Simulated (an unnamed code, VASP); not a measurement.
# GeF2: VASP beside the unnamed code, part 2 of 3

Wanted: the spread between two codes on one cell, functional and k mesh. The cell is taken from a series of runs on this material, whose earlier steps may have relaxed, scaled, displaced or heated it; both programs get it as it stands.

VASP 6.6.1 and the unnamed code.

So far: Set-up; VASP: zone-centre phonons, PBE, pair 1.

## Step 3: unnamed code: zone-centre phonons, PBE, pair 1

Level of this step: the unnamed code beside VASP: Kohn-Sham DFT, plane waves, PBE (unnamed code).

The unnamed code runs on its PAW soft_1 files.

The same cell, functional and mesh now go to the unnamed code, which takes its cutoff from its data sets.

input.yaml reads:

```yaml
crystal:
  lattice:
    - [3.7728403662, 0.0, 0.0]
    - [-1.8864201831, 3.1117862873, 0.0]
    - [0.0, 0.0, 27.6]
  atoms:
    - { symbol: Ge, position: [0.0, 0.0, 0.3623188406] }
    - { symbol: F, position: [0.3332570176, 0.6665140352, 0.3955152491] }
    - { symbol: F, position: [0.6667429824, 0.3334859648, 0.3291224321] }
  periodic: [true, true, false]
kpoints:
  mp_grid: { grid: [9, 9, 1] }
hamiltonian:
  xc: pbe
  pseudopotentials: { kind: paw, paw: { folder: soft_1 } }
scf:
  occupations: { method: fixed }
output:
  eigenvalues: true
phonons:
  method: dfpt
```

Started as:

```bash
$ dft run input.yaml --threads 4 --pin off --max-ram 16384MiB --backend cpu --events-out ev --progress --plain --runs-dir out
```

Numbers of over 12 decimals in the logs are rounded to 6 here.

The log of the run:

```text
Warning: crystal.symmetry: narrowed to the stabiliser of the run's FFT grids — unitary ops 4 → 2. A phonons.method: dfpt run fills in the rows of the dynamical matrix that it does not solve by its symmetry operations, which is exact only for operations that map its FFT grids onto themselves: filled in by any other, the frequencies could depend on the order in which like atoms are typed, or, by more than the grids' own error, on where the crystal sits among the grids' points. Excluded: 2 operations. The run can therefore solve more perturbations, solve them on more k-points, or both, and cost more. [rest of the remark cut]
Engine: dft, aarch64-unknown-linux-gnu
Pseudopotentials: kind: paw
Pseudopotential: Ge, paw, valence charge 14, recommended cutoff 420 eV (normal), soft_1/Ge.paw
Pseudopotential: F, paw, valence charge 7, recommended cutoff 420 eV (normal), soft_1/F.paw
Functional definition: PBE
  parameter kappa = 0.804
  parameter beta = 0.066725
  exchange = pbe_x(kappa = kappa, mu = beta*pi^2/3)
  correlation = pbe_c(beta = beta)
Crystal: 3 atoms, lattice volume = 324.032 Å³
Basis set: ecut = 420 eV, 6297 PW (Γ), exchange–correlation on 54×54×384 points (8 copies of the dense FFT grid, shifted against one another)
Bands: 18, of which v1, the nominal top of the filled ones, is band 14 counted from 1 (13 counted from 0)
Symmetry: 4 space group operations
k-points: 25 of 81 (irreducible under 2 space group operations, time reversal used)
Non-local potential: Ge, projectors of the file, l = 0: 2, l = 1: 2, l = 2: 3, l = 3: 1
Non-local potential: F, projectors of the file, l = 0: 2, l = 1: 2, l = 2: 1
PAW form: soft (Blöchl's): semilocal exchange-correlation on the pseudo side does not see the compensation charge
PAW one-centre angular grid: Ge, 590 points (default); XC on 64 Gauss nodes
PAW one-centre angular grid: F, 110 points (default); XC on 64 Gauss nodes
Initial density: superposition of atomic densities (neutral atoms: chi_scale 0, normalization atom)
Initial wavefunctions: pseudopotential atomic-orbital guess
Functional: x = pbe(κ = 0.804, μ = 0.219515), c = pbe(β = 0.066725)
SCF iter   1: F=—  HF=-5913.568647 eV  |F-HF|=—  |Δ(HF+E_count)|=         —  Δρ=4.36e-2  dr2=6.27e0  ethr=3.10e-3  ⟨swp⟩=5.0  Hψ=1956  notcnv=0  defer=47
preconditioner: auto → none  [insulator: Δε(μ)=3.973 eV  Ē_g=19.992 eV  n_scr=14 (ndim 8)  ℏωp=10.9 eV  f_vac=0.819  ε∞_Penn≈1.3]
SCF iter   2: F=—  HF=-5912.343841 eV  |F-HF|=—  |Δ(HF+E_count)|=    1.22e0  Δρ=3.88e-2  dr2=2.55e0  ethr=3.10e-3  ⟨swp⟩=4.0  Hψ=1210  notcnv=0  defer=48
SCF iter   3: F=—  HF=-5911.720374 eV  |F-HF|=—  |Δ(HF+E_count)|=   6.23e-1  Δρ=5.71e-3  dr2=1.11e-1  ethr=3.10e-3  ⟨swp⟩=2.7  Hψ=999  notcnv=0  defer=44
SCF iter   4: F=—  HF=-5911.704699 eV  |F-HF|=—  |Δ(HF+E_count)|=   1.57e-2  Δρ=3.55e-3  dr2=3.52e-2  ethr=3.98e-4  ⟨swp⟩=4.3  Hψ=1140  notcnv=0  defer=50
SCF iter   5: F=—  HF=-5911.696063 eV  |F-HF|=—  |Δ(HF+E_count)|=   8.64e-3  Δρ=1.23e-3  dr2=4.12e-3  ethr=1.26e-4  ⟨swp⟩=2.9  Hψ=668  notcnv=0  defer=50
SCF iter   6: F=—  HF=-5911.695069 eV  |F-HF|=—  |Δ(HF+E_count)|=   9.94e-4  Δρ=2.51e-4  dr2=1.88e-4  ethr=1.47e-5  ⟨swp⟩=2.9  Hψ=773  notcnv=0  defer=50
SCF iter   7: F=—  HF=-5911.695023 eV  |F-HF|=—  |Δ(HF+E_count)|=   4.61e-5  Δρ=5.53e-5  dr2=1.05e-5  ethr=6.70e-7  ⟨swp⟩=3.0  Hψ=723  notcnv=0  defer=49
SCF iter   8: F=—  HF=-5911.695024 eV  |F-HF|=—  |Δ(HF+E_count)|=   7.43e-7  Δρ=3.34e-6  dr2=3.51e-8  ethr=3.75e-8  ⟨swp⟩=2.5  Hψ=734  notcnv=0  defer=49
SCF iter   9: F=—  HF=-5911.695074 eV  |F-HF|=—  |Δ(HF+E_count)|=   5.08e-5  Δρ=1.51e-6  dr2=3.65e-9  ethr=1.25e-10  ⟨swp⟩=2.9  Hψ=925  notcnv=0  defer=48
SCF iter  10: F=—  HF=-5911.695074 eV  |F-HF|=—  |Δ(HF+E_count)|=   1.24e-9  Δρ=2.57e-7  dr2=1.09e-10  ethr=1.30e-11  ⟨swp⟩=2.2  Hψ=811  notcnv=0  defer=48
SCF iter  11: F=-5911.695074 eV  HF=-5911.695074 eV  |F-HF|=3.64e-11  |Δ(HF+E_count)|=  3.31e-10  Δρ=3.70e-8  dr2=2.12e-12  ethr=1.00e-12  ⟨swp⟩=14.5  Hψ=3460  notcnv=0
SCF 1 converged in 11 iterations: F = -5911.695074 eV  dr2 = 2.12e-12
  greatest PAW one-centre occupation: 0.999 electrons in one spin orbital (limit 2), on the Ge atom at site 0 (counted from 0), in its partial waves of l = 2
DFPT response loops at Γ: preconditioner auto → none (the input reference at scf.mixing.eps_inf says where Resta's filter doesn't serve); β = 0.50; Broyden in place of MSR1
SCF converged after 11 iterations
Free energy (F): -5911.695074 eV
Harris-Foulkes:  -5911.695074 eV  (|F-HF|=3.64e-11)
Internal energy: -5911.695074 eV  (E = F + TS)
E sigma→0 (E₀):  -5911.695074 eV
Fermi energy:    -6.878278 eV
--- Per-component energies (eV) ---
  E_band       = -562.908324
  E_kinetic    = 481.907804
  E_local      = -39593.126217  (includes V_loc(G=0)·N_el)
  E_nonlocal   = 382.711798
  E_hartree    = 19421.438000
  E_xc         = -225.352302
  E_vxc        = -261.377573  (∫ρ·V_xc dr)
  E_paw        = -2411.063576  (= ΣΔE_a)
  E_vpaw       = -415.901498  (= ΣTr[D̂ρ^β])
  E_aug_tail   = 0.001399  (compensation charges beyond the density's cutoff)
  E_ewald      = 16031.788019
  E_smearing   = -0.000000  (= −TS)
  E_closure    = 0.000000  (closes the sum)
  Σ components = -5911.695074   (vs F -5911.695074, Δ=0.00e0)
--- Band table (eV; the first three rows and the last of 25) ---
  k-point 0: bands = [... 10 lower, -10.0029, -9.9736, -9.3526, -8.7917, -4.1063, -0.7808 (-0.7808°), -0.3989, -0.3601]
  k-point 1: bands = [... 10 lower, -9.9071, -9.8232, -9.2734, -8.5110, -3.9335, -0.8555 (-0.8555°), -0.6700, -0.0529]
  k-point 2: bands = [... 10 lower, -9.8285, -9.6974, -9.1994, -7.9538, -3.5341, -1.3518, -0.4003, 0.4819]
  k-point 24: bands = [... 10 lower, -10.0311, -9.4663, -9.1713, -7.2033, -2.5977, -1.7540, -0.1587, 1.6083]
  ° read free of the cell's end (the report's vacuum.weakly_bound_levels)
--- Phonons (Γ-DFPT): 9 representative perturbations + reference, on 25 of 81 k-points (Σ response iterations 40) ---
  ASR residual: 3.785e-5 → 0.000e0 eV/Å²; symmetrization residual: 3.575e-6 eV/Å²
  The last average, over the group as it would stand without the narrowing to the FFT grids, took up to 1.259e-6 eV/Å² of the zone centre's force constants
  ASR residual per site (eV/Å²): 6.90e-6 3.68e-5 3.78e-5
  Γ frequencies (cm⁻¹): -182.69 -181.03 0.00 0.00 0.00 202.22 222.32 244.83 261.61
  non-analytic LO–TO correction: not included (Born effective charges unavailable; polar crystals: no LO–TO splitting at Γ)
```

It took 43 s on 4 threads of Arm Neoverse V1, shared host; peak memory 0.98 GiB.

## Step 4: Side by side

Known differences besides the potentials themselves: fixed occupations in the unnamed code, narrow Gaussian smearing in VASP; the unnamed code cuts the interaction across the vacuum, VASP repeats the sheet with a dipole correction (LDIPOL); the cutoff is 420 eV in the unnamed code and 600 eV in VASP. Total energies have different zeros and are not compared.

The two programs side by side:

```csv
quantity,unnamed code,VASP,difference
frequency 3 of the sorted lists (cm⁻¹),0.0,-129.2,+129.2
```

That frequency is where the two lists differ most. Here are all the zone-centre modes by rising frequency (cm⁻¹; imaginary ones negative). Three are rigid translations and should lie at zero:

```csv
program,modes
unnamed code,"-182.7, -181.0, 0.0, 0.0, 0.0, 202.2, 222.3, 244.8, 261.6"
VASP,"-177.7, -175.2, -129.2, 0.2, 1.4, 205.1, 222.9, 244.9, 337.3"
```

Not compared: the zone-centre modes one by one (VASP has an acoustic mode far from zero). Where the cell holds vacuum, a pressure given here is an average over it and none of the material.

## Step 5: VASP: zone-centre phonons, PBE, pair 2

Second derivatives magnify differences that forces hide, and they need a tight electronic threshold.

INCAR reads:

```
SYSTEM = GeF2
PREC = Accurate
ENCUT = 600
EDIFF = 1E-08
NELM = 120
ISMEAR = 0
SIGMA = 0.01
LREAL = .FALSE.
ALGO = Normal
GGA = PE
NBANDS = 20
LORBIT = 11
LWAVE = .FALSE.
LCHARG = .FALSE.
ISIF = 2
LDIPOL = .TRUE.
IDIPOL = 3
DIPOL = 0.5 0.5 0.362
LVHAR = .TRUE.
IBRION = 8
LASPH = .TRUE.
GGA_COMPAT = .FALSE.
EFERMI = MIDGAP
NELMDL = -8
KPAR = 2
```

POSCAR reads:

```
GeF2
1.0
    3.5931813012      0.0000000000      0.0000000000
   -1.7965906506      3.2673756017      0.0000000000
    0.0000000000      0.0000000000     27.6000000000
Ge F
1 2
Direct
    0.0000000000      0.0000000000      0.3623188406
    0.3342238585      0.6684477170      0.3955161873
    0.6657761415      0.3315522830      0.3291214939
```

KPOINTS reads:

```
Automatic mesh
0
Gamma
9 9 1
0 0 0
```

PAW data sets: Ge_d and F (PBE family, release 64).

Started as:

```bash
$ mpirun -np 2 vasp_std
```

The log of the run:

```text
[... set-up lines as in an earlier step ...]
 entering main loop
       N       E                     dE             d eps       ncg     rms          rms(c)
DAV:   1     0.287185453369E+03    0.28719E+03   -0.12824E+04  1092   0.142E+03
DAV:   2     0.349615009024E+02   -0.25222E+03   -0.24388E+03  1408   0.302E+02
DAV:   3    -0.140788190010E+02   -0.49040E+02   -0.48364E+02  1284   0.156E+02
DAV:   4    -0.155701815191E+02   -0.14914E+01   -0.14882E+01  1392   0.357E+01
[...]
DAV:  25    -0.137000486279E+02   -0.83128E-07   -0.62483E-10  1052   0.375E-04    0.910E-06
DAV:  26    -0.137000486393E+02   -0.11461E-07    0.89690E-11   920   0.104E-04    0.824E-06
DAV:  27    -0.137000486485E+02   -0.91345E-08    0.12692E-10   812   0.114E-04
   1 F= -.13700049E+02 E0= -.13700049E+02  d E =0.000000E+00
 Linear response reoptimize wavefunctions to high precision
DAV:   1    -0.137000486535E+02   -0.50341E-08    0.17301E-10   948   0.454E-05
DAV:   2    -0.137000486535E+02    0.12733E-10    0.18821E-10   788   0.210E-05
 Linear response DOF=           6
 Linear response progress:
[...]
RMM:  12    -0.533181274257E+00    0.62018E-07    0.35249E-08  2067   0.190E-04    0.102E-05
RMM:  13    -0.533181214725E+00    0.59532E-07    0.16714E-08  1976   0.115E-04    0.572E-06
RMM:  14    -0.533181211880E+00    0.28455E-08    0.30605E-08  2093   0.647E-05    0.248E-06
 first order change of Fermi-energy   0.18591E+00
 force on displaced ion       2 direction 2 :   0.000  -0.813   0.247
 Linear response progress:
  Degree of freedom:   6/  6
       N       E                     dE             d eps       ncg     rms          rms(c)
RMM:   1    -0.568107193890E+00   -0.56811E+00    0.47376E-01  2195   0.431E+00
RMM:   2    -0.550081020204E+00    0.18026E-01   -0.13344E-02  1918   0.890E-01    0.129E-01
RMM:   3    -0.550624362971E+00   -0.54334E-03   -0.15395E-03  1909   0.307E-01    0.646E-02
RMM:   4    -0.550955605429E+00   -0.33124E-03   -0.36698E-04  2002   0.149E-01    0.281E-02
[...]
RMM:  22    -0.551714214464E+00   -0.42872E-07   -0.17155E-09  1963   0.150E-05    0.563E-07
RMM:  23    -0.551714239165E+00   -0.24701E-07    0.40206E-09  1916   0.113E-05    0.201E-07
RMM:  24    -0.551714246054E+00   -0.68894E-08   -0.36479E-09  2020   0.768E-06    0.870E-08
 first order change of Fermi-energy  -0.18315E+01
 force on displaced ion       2 direction 3 :  -0.000   0.375  -5.717
 Linear response finished
```

OUTCAR, selected parts (step 5):

```text
  Total       -0.5521330     -1.2676154     -0.0923916      0.0000000     -0.0081454      0.0000000
  in kB       -2.7300272     -6.2677376     -0.4568312      0.0000000     -0.0402750      0.0000000
  external PRESSURE =      -3.1515320 kB  Pullay stress =       0.0000000 kB

 POSITION                                       TOTAL-FORCE (eV/Angst)
 -----------------------------------------------------------------------------------
      0.00000      0.00000     10.00000         0.000000      0.000000      0.000000
      0.00000      2.18407     10.91625         0.000000     -0.004910      0.006353
      1.79659      1.08331      9.08375         0.000000      0.004910     -0.006353
 -----------------------------------------------------------------------------------
    total drift:                                0.000001     -0.000004      0.000029

[... 1 part as in an earlier step ...]

[... 1 further part left out ...]
```

## Step 6: unnamed code: zone-centre phonons, PBE, pair 2

The same cell, functional and mesh now go to the unnamed code, which takes its cutoff from its data sets.

The cell is taken from a series of runs on this material, whose earlier steps may have relaxed, scaled, displaced or heated it; both programs get it as it stands.

input.yaml, the sections that differ from step 3:

```yaml
crystal:
  lattice:
    - [3.5931813012, 0.0, 0.0]
    - [-1.7965906506, 3.2673756017, 0.0]
    - [0.0, 0.0, 27.6]
  atoms:
    - { symbol: Ge, position: [0.0, 0.0, 0.3623188406] }
    - { symbol: F, position: [0.3342238585, 0.668447717, 0.3955161873] }
    - { symbol: F, position: [0.6657761415, 0.331552283, 0.3291214939] }
  periodic: [true, true, false]
# kpoints, hamiltonian, scf, output, phonons: as in step 3
```

Started as:

```bash
$ dft run input.yaml --threads 4 --pin off --max-ram 16384MiB --backend cpu --events-out ev --progress --plain --runs-dir out
```

The log of the run:

```text
[...]
Crystal: 3 atoms, lattice volume = 324.032 Å³
Basis set: ecut = 420 eV, 6317 PW (Γ), exchange–correlation on 50×50×384 points (8 copies of the dense FFT grid, shifted against one another)
Bands: 18, of which v1, the nominal top of the filled ones, is band 14 counted from 1 (13 counted from 0)
Symmetry: 4 space group operations
[...]
k-point 24: bands = [... 10 lower, -9.9400, -9.4445, -9.2427, -7.2328, -2.7029, -1.7157, -0.0962, 1.8155]
  ° read free of the cell's end (the report's vacuum.weakly_bound_levels)
[...]
ASR residual: 7.954e-5 → 0.000e0 eV/Å²; symmetrization residual: 5.485e-6 eV/Å²
[...]
ASR residual per site (eV/Å²): 6.05e-5 6.34e-5 7.95e-5
  Γ frequencies (cm⁻¹): -183.39 -180.09 0.00 0.00 0.00 203.23 222.28 244.14 261.71
[...]
[key lines of the parts left out:]
SCF converged after 10 iterations
Free energy (F): -5911.695231 eV
Fermi energy:    -6.876266 eV
```

Run time: 39 s. Hardware: 4 threads of Arm Neoverse V1, shared host; peak memory 0.95 GiB.

## Step 7: Comparison

Compared:

```csv
quantity,unnamed code,VASP,difference
frequency 3 of the sorted lists (cm⁻¹),0.0,-129.2,+129.2
```

That frequency is where the two lists differ most. Here are all the zone-centre modes by rising frequency (cm⁻¹; imaginary ones negative). Three are rigid translations and should lie at zero:

```csv
program,modes
unnamed code,"-183.4, -180.1, 0.0, 0.0, 0.0, 203.2, 222.3, 244.1, 261.7"
VASP,"-178.7, -175.0, -129.2, 0.1, 0.4, 206.3, 222.3, 243.7, 337.5"
```

Not compared: the zone-centre modes one by one (VASP has an acoustic mode far from zero). Where the cell holds vacuum, a pressure given here is an average over it and none of the material.

## Correction: the dipole correction in a response run

The input of VASP's phonon run in step 5 combines linear response (IBRION = 8) with the dipole correction (LDIPOL). VASP doesn't warn of that, but in this version the combination can spoil the modes that move atoms along the normal. The modes show it: a free slab can be moved in any direction at no cost, so three of them must be zero, yet only two lie within 10 cm⁻¹ of zero.

The rerun leaves the dipole correction out. Changes to INCAR:

```diff
-LDIPOL = .TRUE.
-IDIPOL = 3
-DIPOL = 0.5 0.5 0.362
-LVHAR = .TRUE.
-KPAR = 2
+KPAR = 8
```

KPAR shares the k points among the ranks. The runs side by side:

| run | LDIPOL |
| --- | --- |
| first run | on |
| rerun | off |
| finite displacements | on |

The modes in cm⁻¹, with imaginary ones negative and each column sorted, so that a row need not be the same vibration throughout:

| no. | first run | rerun | finite displacements | unnamed code, unchanged |
| --- | --- | --- | --- | --- |
| 1 | -178.7 | -178.8 | -177.9 | -183.4 |
| 2 | -175.0 | -175.0 | -175.6 | -180.1 |
| 3 | -129.2 | -0.2 | 0.0 | 0.0 |
| 4 | 0.1 | 0.1 | 0.1 | 0.0 |
| 5 | 0.4 | 0.4 | 0.1 | 0.0 |
| 6 | 206.3 | 206.3 | 205.2 | 203.2 |
| 7 | 222.3 | 222.3 | 223.5 | 222.3 |
| 8 | 243.7 | 243.0 | 243.8 | 244.1 |
| 9 | 337.5 | 257.1 | 262.0 | 261.7 |

Finite displacements (IBRION = 6) are an independent check, and do work with the dipole correction. Row by row, the rerun and that check differ by at most 5.0 cm⁻¹. Differences are taken before rounding. The first run was on 2 MPI ranks of AMD EPYC 9R45 (Zen 5), shared host. The new runs used another build of VASP 6.6.1, on 8 MPI ranks of AMD EPYC (Zen 3) in a virtual machine, shared host.

Other runs of this study shared this setting, and were rerun too (modes are numbered from the lowest):

| run | quantity | first | rerun |
| --- | --- | --- | --- |
| PBE phonon run, first cell vector 3.773 Å | mode 3 (cm⁻¹) | -129.2 | 0.0 |
|  | mode 9 (cm⁻¹) | 337.3 | 256.9 |

Row by row, the first run and the rerun differ most at no. 3 (-129.2 against -0.2 cm⁻¹) and no. 9 (337.5 against 257.1 cm⁻¹). Row by row, the rerun and the unnamed code differ most at no. 2 (-175.0 against -180.1 cm⁻¹). These values supersede the first ones. Other numbers and conclusions above still rest on the first settings, and may be off too.

(Continued in part 3 of 3.)

[Lines on the potential files, build, host, timing and source positions are cut from VASP's logs without a mark.]

[Logs are printed without paths, hosts, clocks, repeated set-up lines and the standing remarks that a program may print on its own settings, such as how far it seeks lower states.]

[Hosts, paths, dates, database ids (printed as entryN), source tags and the programs' standing remarks are cut or masked in the printed files.]

[VASP runs that did not converge can be left out without a line of their own.]
